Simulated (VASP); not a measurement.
# NdZrS2 (P4/mmm) in VASP: a series of runs

The runs below take NdZrS2 through relaxation of cell and atoms, with PBE.

Program: VASP 6.6.1. These are calculated values, not measurements. Logs are shortened: lines on timing, memory, paths and dates and some standing lists are left out, and cuts for length are marked.

## Step 1: The cell of the first run

It takes space group P4/mmm (No. 123, tetragonal). The conventional cell has a = 4.099 Å, b = 4.099 Å, c = 5.575 Å, α = 90.00°, β = 90.00°, γ = 90.00°. Within 3.7 Å of Nd (site symmetry 4/mmm) lie 6 S at 2.79 to 2.90 Å. Within 3.7 Å of Zr (site symmetry 4/mmm) lie 6 S at 2.79 to 2.90 Å. S (site symmetry 4/mmm) has 2 Nd at 2.79 Å and 4 Zr at 2.90 Å within 3.7 Å. S (site symmetry 4/mmm) has 2 Zr at 2.79 Å and 4 Nd at 2.90 Å within 3.7 Å.

The cell was generated, and may not be a known phase.

## Step 2: Relaxation of cell and atoms, PBE

File INCAR:

```
PREC = Accurate
ENCUT = 500
EDIFF = 1E-7
ISMEAR = 0
SIGMA = 0.2
LREAL = F
LASPH = T
NELM = 200
ALGO = Normal
ISIF = 3
LWAVE = F
LCHARG = F
GGA = PE
IBRION = 2
NSW = 36
EDIFFG = -0.08
GGA_COMPAT = F
NELMIN = 4
LMAXMIX = 6
```

File KPOINTS:

```
Automatic mesh
0
Gamma
  5 5 4
```

File POSCAR:

```
NdZrS2
1.0
    4.0989586400      0.0000000000      0.0000000000
    0.0000000000      4.0989586400      0.0000000000
    0.0000000000      0.0000000000      5.5753740500
Nd Zr S
1 1 2
Direct
    0.0000000000      0.0000000000      0.0000000000
    0.5000000000      0.5000000000      0.5000000000
    0.0000000000      0.0000000000      0.5000000000
    0.5000000000      0.5000000000      0.0000000000
```

Potentials or basis: VASP PAW PBE potentials, release 64 (Nd_3, Zr_sv, S), 4f in core.

Command:

```bash
cat potpaw_PBE.64/Nd_3/POTCAR potpaw_PBE.64/Zr_sv/POTCAR potpaw_PBE.64/S/POTCAR > POTCAR
mpirun -np 1 vasp_std > vasp.out
```

OUTCAR:

```text
PREC = Accurate
   ENCUT = 500
   EDIFF = 1E-7
   ISMEAR = 0
   LREAL = F
   LASPH = T
   NELM = 200
   ISIF = 3
   GGA = PE
   IBRION = 2
   NSW = 36
   EDIFFG = -0.08
   NELMIN = 4

 ion  position               nearest neighbor table
   1  0.000  0.000  0.000-   3 2.79   3 2.79   4 2.90   4 2.90   4 2.90   4 2.90
   2  0.500  0.500  0.500-   4 2.79   4 2.79   3 2.90   3 2.90   3 2.90   3 2.90
   3  0.000  0.000  0.500-   1 2.79   1 2.79   2 2.90   2 2.90   2 2.90   2 2.90
   4  0.500  0.500  0.000-   2 2.79   2 2.79   1 2.90   1 2.90   1 2.90   1 2.90

  LATTYP: Found a simple tetragonal cell.
 ALAT       =     4.0989586400
 C/A-ratio  =     1.3601928050

  Lattice vectors:

 A1 = (   4.0989586400,   0.0000000000,   0.0000000000)
 A2 = (   0.0000000000,   4.0989586400,   0.0000000000)
 A3 = (   0.0000000000,   0.0000000000,   5.5753740500)

Analysis of symmetry for initial positions (statically):
=====================================================================
 Subroutine PRICEL returns:
 Original cell was already a primitive cell.

 Routine SETGRP: Setting up the symmetry group for a
 simple tetragonal supercell.

 Subroutine GETGRP returns: Found 16 space group operations
 (whereof 16 operations were pure point group operations)
 out of a pool of 16 trial point group operations.

The static configuration has the point symmetry D_4h.

Analysis of symmetry for dynamics (positions and initial velocities):
=====================================================================
 Subroutine PRICEL returns:
 Original cell was already a primitive cell.

 Routine SETGRP: Setting up the symmetry group for a
 simple tetragonal supercell.

 Subroutine GETGRP returns: Found 16 space group operations
 (whereof 16 operations were pure point group operations)
 out of a pool of 16 trial point group operations.

The dynamic configuration has the point symmetry D_4h.

 Subroutine INISYM returns: Found 16 space group operations
 (whereof 16 operations are pure point group operations),
 and found     1 'primitive' translations

----------------------------------------------------------------------------------------

                                     Primitive cell

  volume of cell :      93.6744

  direct lattice vectors                    reciprocal lattice vectors
     4.098958640  0.000000000  0.000000000     0.243964404  0.000000000  0.000000000
     0.000000000  4.098958640  0.000000000     0.000000000  0.243964404  0.000000000
     0.000000000  0.000000000  5.575374050     0.000000000  0.000000000  0.179360163

  length of vectors
     4.098958640  4.098958640  5.575374050     0.243964404  0.243964404  0.179360163

  position of ions in fractional coordinates (direct lattice)
     0.000000000  0.000000000  0.000000000
     0.500000000  0.500000000  0.500000000
     0.000000000  0.000000000  0.500000000
     0.500000000  0.500000000  0.000000000

  ion indices of the primitive-cell ions
   primitive index   ion index
                 1           1
                 2           2
                 3           3
                 4           4

----------------------------------------------------------------------------------------

 KPOINTS: Automatic mesh

Automatic generation of k-mesh.
 Grid dimensions read from file:
 generate k-points for:    5    5    4

 Generating k-lattice:

  Cartesian coordinates                     Fractional coordinates (reciprocal lattice)
     0.048792881  0.000000000  0.000000000     0.200000000  0.000000000  0.000000000
     0.000000000  0.048792881  0.000000000     0.000000000  0.200000000  0.000000000
     0.000000000  0.000000000  0.044840041     0.000000000  0.000000000  0.250000000

  Length of vectors
     0.048792881  0.048792881  0.044840041

  Shift w.r.t. Gamma in fractional coordinates (k-lattice)
     0.000000000  0.000000000  0.000000000

 Subroutine IBZKPT returns following result:
 ===========================================

 Found     18 irreducible k-points:

 Following reciprocal coordinates:
            Coordinates               Weight
  0.000000  0.000000  0.000000      1.000000
  0.200000  0.000000  0.000000      4.000000
  0.400000  0.000000  0.000000      4.000000
  0.200000  0.200000  0.000000      4.000000
  0.400000  0.200000  0.000000      8.000000
  0.400000  0.400000  0.000000      4.000000
[... 10 lines left out ...]
  0.400000  0.200000  0.500000      8.000000
  0.400000  0.400000  0.500000      4.000000
   k-points           NKPTS =     18   k-points in BZ     NKDIM =     18   number of bands    NBANDS=     21
   number of dos      NEDOS =    301   number of ions     NIONS =      4
   total plane-waves  NPLWV =  37800
   dimension x,y,z NGX =    30 NGY =   30 NGZ =   42
   dimension x,y,z NGXF=    60 NGYF=   60 NGZF=   84
   ions per type =               1   1   2
   NGX,Y,Z   is equivalent  to a cutoff of  12.17, 12.17, 12.52 a.u.
   NGXF,Y,Z  is equivalent  to a cutoff of  24.33, 24.33, 25.05 a.u.
 SYSTEM =  unknown system
   PREC   = accura    normal or accurate (medium, high low for compatibility)
   ISTART =      0    job   : 0-new  1-cont  2-samecut
   ICHARG =      2    charge: 1-file 2-atom 10-const
   ISPIN  =      1    spin polarized calculation?
   LNONCOLLINEAR =      F non collinear calculations
   LSORBIT =      F    spin-orbit coupling
   LASPH  =      T    aspherical Exc in radial PAW
   ENCUT  =  500.0 eV  36.75 Ry    6.06 a.u.   7.47  7.47 10.17*2*pi/ulx,y,z
   NELM   =    200;   NELMIN=  4; NELMDL= -5     # of ELM steps
   EDIFF  = 0.1E-06   stopping-criterion for ELM
   LREAL  =      F    real-space projection
   EDIFFG = -.8E-01   stopping-criterion for IOM
   NSW    =     36    number of steps for IOM
   IBRION =      2    ionic relax: 0-MD 1-quasi-New 2-CG
   NFREE  =      1    steps in history (QN), initial steepest desc. (CG)
   ISIF   =      3    stress and relaxation
   ISYM   =      2    0-nonsym 1-usesym 2-fastsym
   POTIM  = 0.5000    time-step for ionic-motion
   TEBEG  =    0.0;   TEEND  =   0.0 temperature during run
   PSTRESS=    0.0 pullay stress
   NELECT =      35.0000    total number of electrons
   NUPDOWN=      -1.0000    fix difference up-down
   EMIN   =  10.00;   EMAX   =-10.00  energy-range for DOS
   EFERMI =   0.00;   METHOD = LEGACY
   ISMEAR =     0;   SIGMA  =   0.20  broadening in eV -4-tet -1-fermi 0-gaus
   EFERMI_NEDOS =   21; number of points for ismear=-14 and -15
   IALGO  =     38    algorithm
   IMIX   =      4    mixing-type and parameters
     AMIX     =   0.40;   BMIX     =  1.00
     AMIX_MAG =   1.60;   BMIX_MAG =  1.00
  volume/ion in A,a.u.               =      23.42       158.04
  Fermi-wavevector in a.u.,A,eV,Ry     =   1.179118  2.228209 18.916432  1.390319
  Thomas-Fermi vector in A             =   2.315434
   LORBIT       =      0    0 simple, 1 ext, 2 COOP (PROOUT), +10 PAW based schemes
   GGA     = PE    functional components
   LHFCALC =     F    Hartree Fock is set to
   AEXX    =    0.0000 exact exchange contribution
   IVDW    =     0    specifies the selected vdW correction
   LEPSILON=     F    determine dielectric tensor
   LRPA    =     F    only Hartree local field effects (RPA)
 conjugate gradient relaxation of ions
 non-spin polarized calculation
 Gauss-broadening in eV      SIGMA  =   0.20
  energy-cutoff  :      500.00
  volume of cell :       93.67
 maximum number of plane-waves:      2413
 NGX is ok and might be reduce to    30
   NGX = 15   NGY = 15   NGZ = 21

--------------------------------------- Ionic step        1  -------------------------------------------

 number of electron      34.9999996 magnetization

 Free energy of the ion-electron system (eV)
  ---------------------------------------------------
  ext. energy  EPLUGINS =         0.00000000
  ---------------------------------------------------
  free energy    TOTEN  =       -27.52245654 eV

  energy without entropy =      -27.45840269  energy(sigma->0) =      -27.49042962

------------------------ aborting loop because EDIFF is reached ----------------------------------------

  FORCE on cell =-STRESS in cart. coord.  units (eV):
  Direction    XX          YY          ZZ          XY          YZ          ZX
  --------------------------------------------------------------------------------------
  -------------------------------------------------------------------------------------
  Total       -5.9447004     -5.9447004     -3.4170162      0.0000000     -0.0000000      0.0000000
  in kB     -101.6762391   -101.6762391    -58.4435432      0.0000000     -0.0000000      0.0000000
  external PRESSURE =     -87.2653405 kB  Pullay stress =       0.0000000 kB

 VOLUME and BASIS-vectors are now :
 -----------------------------------------------------------------------------
  energy-cutoff  :      500.00
  volume of cell :       93.67
      direct lattice vectors                 reciprocal lattice vectors
     4.098958640  0.000000000  0.000000000     0.243964404  0.000000000  0.000000000
     0.000000000  4.098958640  0.000000000     0.000000000  0.243964404  0.000000000
     0.000000000  0.000000000  5.575374050     0.000000000  0.000000000  0.179360163

 POSITION                                       TOTAL-FORCE (eV/Angst)
 -----------------------------------------------------------------------------------
      0.00000      0.00000      0.00000         0.000000      0.000000      0.000000
      2.04948      2.04948      2.78769         0.000000      0.000000      0.000000
      0.00000      0.00000      2.78769         0.000000      0.000000      0.000000
      2.04948      2.04948      0.00000         0.000000      0.000000      0.000000
 -----------------------------------------------------------------------------------
    total drift:                                0.000000      0.000000      0.000000

  FREE ENERGIE OF THE ION-ELECTRON SYSTEM (eV)
  ---------------------------------------------------
  free  energy   TOTEN  =       -27.5224565388 eV
[... 131 lines left out ...]
 VOLUME and BASIS-vectors are now :
 -----------------------------------------------------------------------------
  energy-cutoff  :      500.00
  volume of cell :       83.52
      direct lattice vectors                 reciprocal lattice vectors
     3.896686987  0.000000000  0.000000000     0.256628260  0.000000000  0.000000000
     0.000000000  3.896686987 -0.000000000    -0.000000000  0.256628260 -0.000000000
    -0.000000000  0.000000000  5.500222419    -0.000000000  0.000000000  0.181810829

 POSITION                                       TOTAL-FORCE (eV/Angst)
 -----------------------------------------------------------------------------------
     -0.00000      0.00000      5.50022        -0.000000      0.000000      0.000000
      1.94834      1.94834      2.75011        -0.000000      0.000000      0.000000
     -0.00000      0.00000      2.75011         0.000000     -0.000000      0.000000
      1.94834      1.94834      0.00000        -0.000000      0.000000      0.000000
 -----------------------------------------------------------------------------------
    total drift:                                0.000000      0.000000      0.000000

  FREE ENERGIE OF THE ION-ELECTRON SYSTEM (eV)
  ---------------------------------------------------
  free  energy   TOTEN  =       -27.8553169358 eV

  energy  without entropy=      -27.7937699761  energy(sigma->0) =      -27.82454346

--------------------------------------- Ionic step        6  -------------------------------------------

 number of electron      35.0000004 magnetization

 Free energy of the ion-electron system (eV)
  ---------------------------------------------------
  ext. energy  EPLUGINS =         0.00000000
  ---------------------------------------------------
  free energy    TOTEN  =       -27.85686992 eV

  energy without entropy =      -27.79630043  energy(sigma->0) =      -27.82658517

 E-fermi :   8.0452     XC(G=0): -10.7537

 val. band max:        8.0348920041   @ k =   0.4000   0.2000   0.2500
 cond. band min:       8.1068328465   @ k =   0.2000   0.0000   0.2500
 fundamental gap:      0.0719408424
 Fermi energy:         8.0451559515

 k-point     1 :       0.0000    0.0000    0.0000
  band No.  band energies     occupation
      1     -42.1827      2.00000
      2     -30.1909      2.00000
      3     -20.2287      2.00000
      4     -20.1853      2.00000
      5     -20.1853      2.00000
      6     -11.6036      2.00000
[... 13 lines left out ...]
     20       7.4582      1.99997
     21       7.8288      1.87398

 k-point     2 :       0.2000    0.0000    0.0000
  band No.  band energies     occupation
      1     -42.1813      2.00000
      2     -30.1820      2.00000
      3     -20.2257      2.00000
      4     -20.2188      2.00000
      5     -20.1813      2.00000
      6     -11.6296      2.00000
[... 410 lines left out ...]
 VOLUME and BASIS-vectors are now :
 -----------------------------------------------------------------------------
  energy-cutoff  :      500.00
  volume of cell :       83.46
      direct lattice vectors                 reciprocal lattice vectors
     3.903654925  0.000000000  0.000000000     0.256170184  0.000000000  0.000000000
     0.000000000  3.903654925 -0.000000000    -0.000000000  0.256170184 -0.000000000
    -0.000000000  0.000000000  5.476745805    -0.000000000  0.000000000  0.182590180

 POSITION                                       TOTAL-FORCE (eV/Angst)
 -----------------------------------------------------------------------------------
      0.00000      0.00000      0.00000         0.000000     -0.000000      0.000000
      1.95183      1.95183      2.73837        -0.000000      0.000000      0.000000
     -0.00000      0.00000      2.73837         0.000000     -0.000000      0.000000
      1.95183      1.95183      0.00000        -0.000000      0.000000      0.000000
 -----------------------------------------------------------------------------------
    total drift:                                0.000000      0.000000      0.000000

  FREE ENERGIE OF THE ION-ELECTRON SYSTEM (eV)
  ---------------------------------------------------
  free  energy   TOTEN  =       -27.8568699171 eV

  energy  without entropy=      -27.7963004253  energy(sigma->0) =      -27.82658517

 reached required accuracy - stopping structural energy minimisation
```

Wall time 1.8 min (1 thread of Intel Xeon Platinum 8559C (Emerald Rapids), shared host); peak memory 0.22 GiB.

Results:

```yaml
Free_energy: -27.8569 eV
Relaxed_volume: 20.86 Å³/atom
Relaxed_cell: a = 3.904 Å, b = 3.904 Å, c = 5.477 Å, α = 90.00°, β = 90.00°, γ = 90.00°
Space_group_after_relaxing_to_0.1_Å: P4/mmm (No. 123)
Energy_gained_by_relaxing: 83.6 meV/atom
Ionic_steps: 6
Pressure_after_relaxing: 0.3 GPa
```

The path:
```tsv
step	energy change (eV)	largest force (eV/Å)	pressure (GPa)	volume (Å³)
1	0.0000	0.0000	-8.73	93.67
2	-0.1606	0.0000	9.54	77.40
3	-0.3287	0.0000	0.23	83.54
4	-0.3287	0.0000	0.47	83.34
5	-0.3329	0.0000	0.19	83.52
6	-0.3344	0.0000	0.27	83.46
```

Final structure:
```
Nd Zr S
1.0
     3.90365    0.00000    0.00000
     0.00000    3.90365    0.00000
     0.00000    0.00000    5.47675
Nd Zr S
1 1 2
Direct
  0.00000 0.00000 0.00000
  0.50000 0.50000 0.50000
  0.00000 0.00000 0.50000
  0.50000 0.50000 0.00000
```

Caveat: the highest band isn't always empty, so the run may have too few bands; spin-orbit coupling is left out, which moves the levels of the heavy elements; the 4f electrons are frozen in the core, so they carry no moment and show no levels; the run has no spin polarisation. Spin polarisation is off, so any magnetic state and its effect on volume and gap are missing.

(Continued in part 2 of 2.)

Refining the calculation:

There is a warning in the output of one of the VASP runs behind these results (NdZrS2, PBE, 5×5×4 mesh):

```
Your highest band is occupied at some k-points! Unless you are
performing a calculation for an insulator or semiconductor, without
unoccupied bands, you have included TOO FEW BANDS!! Please increase
the parameter NBANDS in file INCAR to ensure that the highest band
is unoccupied at all k-points. It is always recommended to include
a few unoccupied bands to accelerate the convergence of
molecular-dynamics runs (even for insulators or semiconductors),
since the presence of unoccupied bands improves wavefunction
prediction and helps to suppress 'band-crossings'.
```

With 21 bands the highest one wasn't always empty. A run without an empty band can't tell whether further states should be occupied, and if they should, its results are off.

The run was repeated with this line in the INCAR, and nothing else changed:

```
NBANDS = 30
```

The warning no longer appears.

|  | first run | second run |
| --- | --- | --- |
| energy per atom, σ → 0 (eV) | -6.9566 | -6.9569 |
| relaxed volume per atom (Å³) | 20.86 | 20.85 |
| relaxed length of the first cell vector (Å) | 3.904 | 3.903 |
| relaxed length of the third cell vector (Å) | 5.477 | 5.476 |

Here the values hardly move, which could only be known by checking.

Both runs used VASP 6.6.1, the later one in a build with local bug fixes. The second took 91 s on one core of an Intel Xeon 6975P-C, on a shared host.
